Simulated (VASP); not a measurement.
# HfFeSe2I2 in VASP: relaxation of cell and atoms with PBE+D3(BJ)

Aim: the relaxation of cell and atoms of HfFeSe2I2 with PBE+D3(BJ).

Everything below comes from runs of VASP 6.6.1. Logs are shortened: lines on timing, memory, paths and dates and some standing lists are left out, and cuts for length are marked.

### 1 The cell of the first run

The cell holds a slab with vacuum, 6 atoms: a = 3.734 Å, b = 3.734 Å, c = 27.892 Å, α = 90.00°, β = 90.00°, γ = 120.00°.

### 2 Relaxation of cell and atoms, PBE+D3(BJ), collinear spin, ferromagnetic start

Contents of INCAR:

```
PREC = Accurate
ENCUT = 600
EDIFF = 1E-7
ISMEAR = -1
SIGMA = 0.05
LREAL = F
LASPH = T
NELM = 200
ALGO = Normal
ISIF = 3
LWAVE = F
LCHARG = F
ISPIN = 2
MAGMOM = 0 0 4 0 0 0
LORBIT = 11
LMAXMIX = 4
LDIPOL = T
IDIPOL = 3
DIPOL = 0.5 0.5 0.497
GGA = PE
IVDW = 12
IBRION = 2
NSW = 100
EDIFFG = -0.01
GGA_COMPAT = F
NELMIN = 4
NELMDL = -8
```

Contents of KPOINTS:

```
Automatic mesh
0
Gamma
  9 9 1
```

Contents of POSCAR:

```
HfFeSe2I2
1.0
    3.7339820000      0.0000000000      0.0000000000
   -1.8669910000      3.2337232693      0.0000000000
    0.0000000000      0.0000000000     27.8921293538
I Fe Se Hf
2 1 2 1
Direct
    0.6666666667      0.3333333333      0.3226716715
    0.3333333333      0.6666666667      0.4363616185
    0.0000000000      0.0000000000      0.3795166450
    0.6666666667      0.3333333333      0.5510893239
    0.3333333333      0.6666666667      0.6773283285
    0.0000000000      0.0000000000      0.6142088262
```

Potentials or basis: VASP PAW PBE potentials, release 64 (I, Fe, Se, Hf_pv).

Command:

```console
cat potpaw_PBE.64/I/POTCAR potpaw_PBE.64/Fe/POTCAR potpaw_PBE.64/Se/POTCAR potpaw_PBE.64/Hf_pv/POTCAR > POTCAR
mpirun -np 1 vasp_std > vasp.out
```

OUTCAR:

```text
PREC = Accurate
   ENCUT = 600
   EDIFF = 1E-7
   ISMEAR = -1
   LREAL = F
   LASPH = T
   NELM = 200
   ISIF = 3
   ISPIN = 2
   LORBIT = 11
   GGA = PE
   IVDW = 12
   IBRION = 2
   NSW = 100
   EDIFFG = -0.01
   NELMIN = 4
   NELMDL = -8
 IVDW          = 12

 ion  position               nearest neighbor table
   1  0.667  0.333  0.323-   3 2.68   3 2.68   3 2.68
   2  0.333  0.667  0.436-   3 2.68   3 2.68   3 2.68
   3  0.000  0.000  0.380-   2 2.68   1 2.68   2 2.68   1 2.68   2 2.68   1 2.68
   4  0.667  0.333  0.551-   6 2.78   6 2.78   6 2.78
   5  0.333  0.667  0.677-   6 2.78   6 2.78   6 2.78
   6  0.000  0.000  0.614-   4 2.78   5 2.78   4 2.78   5 2.78   4 2.78   5 2.78

  LATTYP: Found a hexagonal cell.
 ALAT       =     3.7339820000
 C/A-ratio  =     7.4698081977

  Lattice vectors:

 A1 = (   3.7339820000,   0.0000000000,   0.0000000000)
 A2 = (  -1.8669910000,   3.2337232693,   0.0000000000)
 A3 = (   0.0000000000,   0.0000000000,  27.8921293538)

Analysis of symmetry for initial positions (statically):
=====================================================================
 Subroutine PRICEL returns:
 Original cell was already a primitive cell.

 Routine SETGRP: Setting up the symmetry group for a
 hexagonal supercell.

 Subroutine GETGRP returns: Found  6 space group operations
 (whereof  6 operations were pure point group operations)
 out of a pool of 24 trial point group operations.

The static configuration has the point symmetry C_3v.

Analysis of symmetry for dynamics (positions and initial velocities):
=====================================================================
 Subroutine PRICEL returns:
 Original cell was already a primitive cell.

 Routine SETGRP: Setting up the symmetry group for a
 hexagonal supercell.

 Subroutine GETGRP returns: Found  6 space group operations
 (whereof  6 operations were pure point group operations)
 out of a pool of 24 trial point group operations.

The dynamic configuration has the point symmetry C_3v.

Analysis of structural, dynamic, and magnetic symmetry:
=====================================================================
 Subroutine PRICEL returns:
 Original cell was already a primitive cell.

 Routine SETGRP: Setting up the symmetry group for a
 hexagonal supercell.

 Subroutine GETGRP returns: Found  6 space group operations
 (whereof  6 operations were pure point group operations)
 out of a pool of 24 trial point group operations.

The overall configuration has the point symmetry C_3v.

 Subroutine INISYM returns: Found  6 space group operations
 (whereof  6 operations are pure point group operations),
 and found     1 'primitive' translations
[... 135 lines left out ...]
  ext. energy  EPLUGINS =         0.00000000
  ---------------------------------------------------
  free energy    TOTEN  =       -31.89639781 eV

  energy without entropy =      -31.86695949  energy(sigma->0) =      -31.88167865

------------------------ aborting loop because EDIFF is reached ----------------------------------------

 Edisp (eV)   -1.81973

 E8    (eV) :    -0.8464
[... 123 lines left out ...]
 dipolmoment           0.000000      0.000000      0.014197 electrons x Angstroem

 dipolmoment           0.000000     -0.000000      0.016668 electrons x Angstroem

 vacuum level on the upper side and lower side of the slab       (xc-potential included)        -0.004        -0.226

[... ionic steps 4 to 40 ...]

--------------------------------------- Ionic step       41  -------------------------------------------

 number of electron      44.0000004 magnetization       4.0096642

------------------------ aborting loop because EDIFF is reached ----------------------------------------
[... 85 lines left out ...]
 number of electron      44.0000004 magnetization       4.0096651

 dipolmoment          -0.000000     -0.000000      0.016098 electrons x Angstroem

 Free energy of the ion-electron system (eV)
  ---------------------------------------------------
  ext. energy  EPLUGINS =         0.00000000
  ---------------------------------------------------
  free energy    TOTEN  =       -32.40270789 eV

  energy without entropy =      -32.37774057  energy(sigma->0) =      -32.39022423

 E-fermi :  -0.5702     XC(G=0):  -4.7714

 val. band max:       -0.5762810786   @ k =   0.2222   0.2222   0.0000
 cond. band min:      -0.5653833734   @ k =   0.3333   0.2222   0.0000
 fundamental gap:      0.0108977051
 Fermi energy:        -0.5701565320

 spin component 1

 k-point     1 :       0.0000    0.0000    0.0000
  band No.  band energies     occupation
      1     -32.5553      1.00000
      2     -32.4892      1.00000
      3     -32.4892      1.00000
      4     -14.4950      1.00000
      5     -14.3365      1.00000
      6     -13.8770      1.00000
[... 361 lines left out ...]
     27       1.6432      0.00000
     28       2.4128      0.00000
 Fermi energy:        -0.5701565320

 spin component 2

 k-point     1 :       0.0000    0.0000    0.0000
  band No.  band energies     occupation
      1     -32.5525      1.00000
      2     -32.4861      1.00000
      3     -32.4861      1.00000
      4     -14.4221      1.00000
      5     -14.2182      1.00000
      6     -13.7065      1.00000
[... 361 lines left out ...]
     27       1.6527      0.00000
     28       3.0779      0.00000

------------------------ aborting loop because EDIFF is reached ----------------------------------------

 vacuum level on the upper side and lower side of the slab       (xc-potential included)         0.113        -0.111

 Edisp (eV)   -1.88677

 E8    (eV) :    -0.8779

  FORCE on cell =-STRESS in cart. coord.  units (eV):
  Direction    XX          YY          ZZ          XY          YZ          ZX
  --------------------------------------------------------------------------------------
  -------------------------------------------------------------------------------------
  Total       0.00947     0.00947     0.03618     0.00000    -0.00000     0.00000
  in kB       0.04347     0.04347     0.16617     0.00000    -0.00000     0.00000
  external pressure =        0.08 kB  Pullay stress =        0.00 kB
[... 21 lines left out ...]
  FREE ENERGIE OF THE ION-ELECTRON SYSTEM (eV)
  ---------------------------------------------------
  free  energy   TOTEN  =       -34.2894740963 eV

  energy  without entropy=      -34.2645067751  energy(sigma->0) =      -34.27699044

 reached required accuracy - stopping structural energy minimisation

 vacuum level on the upper side and lower side of the slab         4.449         4.220

 total charge

# of ion       s       p       d       tot
------------------------------------------
    1        1.514   2.764   0.028   4.307
    2        1.517   2.760   0.031   4.308
    3        0.291   0.283   6.078   6.651
    4        1.458   2.414   0.028   3.901
    5        1.457   2.414   0.027   3.898
    6        0.304   6.447   1.385   8.136
--------------------------------------------------
tot          6.541  17.082   7.577  31.201

 magnetization (x)

# of ion       s       p       d       tot
------------------------------------------
    1        0.012   0.169   0.001   0.181
    2        0.011   0.168   0.001   0.180
    3        0.026   0.018   3.333   3.377
    4        0.001   0.002   0.000   0.004
    5        0.000   0.002   0.000   0.002
    6        0.000   0.001   0.005   0.006
--------------------------------------------------
tot          0.050   0.360   3.340   3.749
```

It took 3.2 h on 1 thread of Intel Xeon 6975P-C (Granite Rapids), shared host; peak memory 0.94 GiB.

What came out:

| Item | Value |
| --- | --- |
| Free energy | -34.2895 eV |
| Relaxed cell | a = 3.836 Å, b = 3.836 Å, c = 27.383 Å, α = 90.00°, β = 90.00°, γ = 120.00° |
| Space group after relaxing (to 0.1 Å) | P3m1 (No. 156) |
| Energy gained by relaxing | 95.6 meV/atom |
| Ionic steps | 43 |
| Largest force after relaxing | 0.005 eV/Å |
| Band gap on the k mesh | zero (filled and empty bands overlap) |
| Net moment | 4.01 μB per cell |
| Site moments | I +0.18; Fe +3.38; Se +0.00; Hf +0.01 μB |
| Valence electrons inside the program's atomic spheres | I 4.31; Fe 6.65; Se 3.90; Hf 8.14 |
| Dispersion energy per atom | -0.314 eV |

Forces on the atoms (eV/Å):
```
I    0.000  0.000 -0.004
I    0.000  0.000  0.000
Fe   0.000  0.000 -0.002
Se   0.000  0.000 -0.001
Se   0.000  0.000  0.005
Hf   0.000  0.000  0.002
```

Step by step:
| step | energy change (eV) | largest force (eV/Å) | pressure (GPa) | volume (Å³) |
| --- | --- | --- | --- | --- |
| 1 | 0.0000 | 1.7788 | -0.33 | 336.79 |
| 3 | -0.3643 | 0.8132 | 1.29 | 327.64 |
| 5 | -0.4474 | 0.2081 | -0.11 | 348.14 |
| 7 | -0.5401 | 1.6908 | 3.04 | 343.14 |
| 9 | -0.5361 | 0.2586 | 0.64 | 341.69 |
| 11 | -0.5471 | 0.7223 | 1.69 | 342.70 |
| 13 | -0.5481 | 0.3241 | 1.12 | 342.72 |
| 15 | -0.5503 | 0.2901 | 1.04 | 342.99 |
| 17 | -0.5588 | 0.1529 | 0.70 | 344.21 |
| 19 | -0.5722 | 0.1837 | -0.30 | 349.09 |
| 21 | -0.5728 | 0.0894 | -0.14 | 348.83 |
| 23 | -0.5730 | 0.0607 | -0.03 | 348.90 |
| 25 | -0.5730 | 0.0566 | -0.01 | 348.86 |
| 27 | -0.5732 | 0.0443 | 0.07 | 348.48 |
| 29 | -0.5732 | 0.0214 | 0.00 | 348.51 |
| 31 | -0.5733 | 0.0175 | 0.01 | 348.51 |
| 33 | -0.5733 | 0.0115 | 0.04 | 348.54 |
| 35 | -0.5733 | 0.0256 | -0.01 | 348.64 |
| 37 | -0.5733 | 0.0215 | -0.01 | 348.72 |
| 39 | -0.5733 | 0.0122 | 0.02 | 348.81 |
| 41 | -0.5733 | 0.0124 | 0.01 | 348.82 |
| 43 | -0.5734 | 0.0050 | 0.01 | 348.87 |

Final structure:
```
CELL_PARAMETERS angstrom
3.83554 0.00000 0.00000
-1.91777 3.32167 0.00000
0.00000 0.00000 27.38304
ATOMIC_POSITIONS crystal
I 0.66667 0.33333 0.31608
I 0.33333 0.66667 0.44247
Fe 0.00000 0.00000 0.37972
Se 0.66667 0.33333 0.55827
Se 0.33333 0.66667 0.67031
Hf 0.00000 0.00000 0.61432
```

Caveat: the relaxation moved the vacuum too, so the length across it says nothing of the material; spin-orbit coupling is left out, which moves the levels of the heavy elements; semilocal functionals often make such compounds metallic where correlation or magnetic order opens a gap, which also shifts bond lengths. With open d or f shells a metallic result of PBE can be an artefact of self-interaction; +U or a hybrid may open a gap.

The «fundamental gap» in VASP's log is the distance between the sampled levels on either side of the Fermi energy, which even a metal has on a finite mesh.

In VASP's log, the TOTEN of an electronic step leaves out the dispersion correction, which the final TOTEN includes.

A closer look at the VASP input:

There is a fault in the input of the VASP run above. ISIF = 3 relaxes the whole cell, including the vector across the vacuum. That length has no physical value to relax to, so the relaxed volume means nothing, and if the vacuum shrinks the periodic images begin to interact. Only the in-plane vectors should relax.

The run was repeated with this line in the INCAR, and nothing else changed:

```
LATTICE_CONSTRAINTS = .TRUE. .TRUE. .FALSE.
```

|  | first run | second run |
| --- | --- | --- |
| length of the vector across the vacuum (Å) | 27.383 | 27.892 |
| relaxed length of the first cell vector (Å) | 3.836 | 3.810 |
| relaxed length of the second cell vector (Å) | 3.836 | 3.810 |

The first run's third vector and volume are artefacts of the relaxation. The in-plane vectors differ by up to 0.026 Å between the runs.

Both runs used VASP 6.6.1, the later one in a build with local bug fixes that don't change this comparison. The second took 133 min on one core of an Intel Xeon 6975P-C, on a shared host.
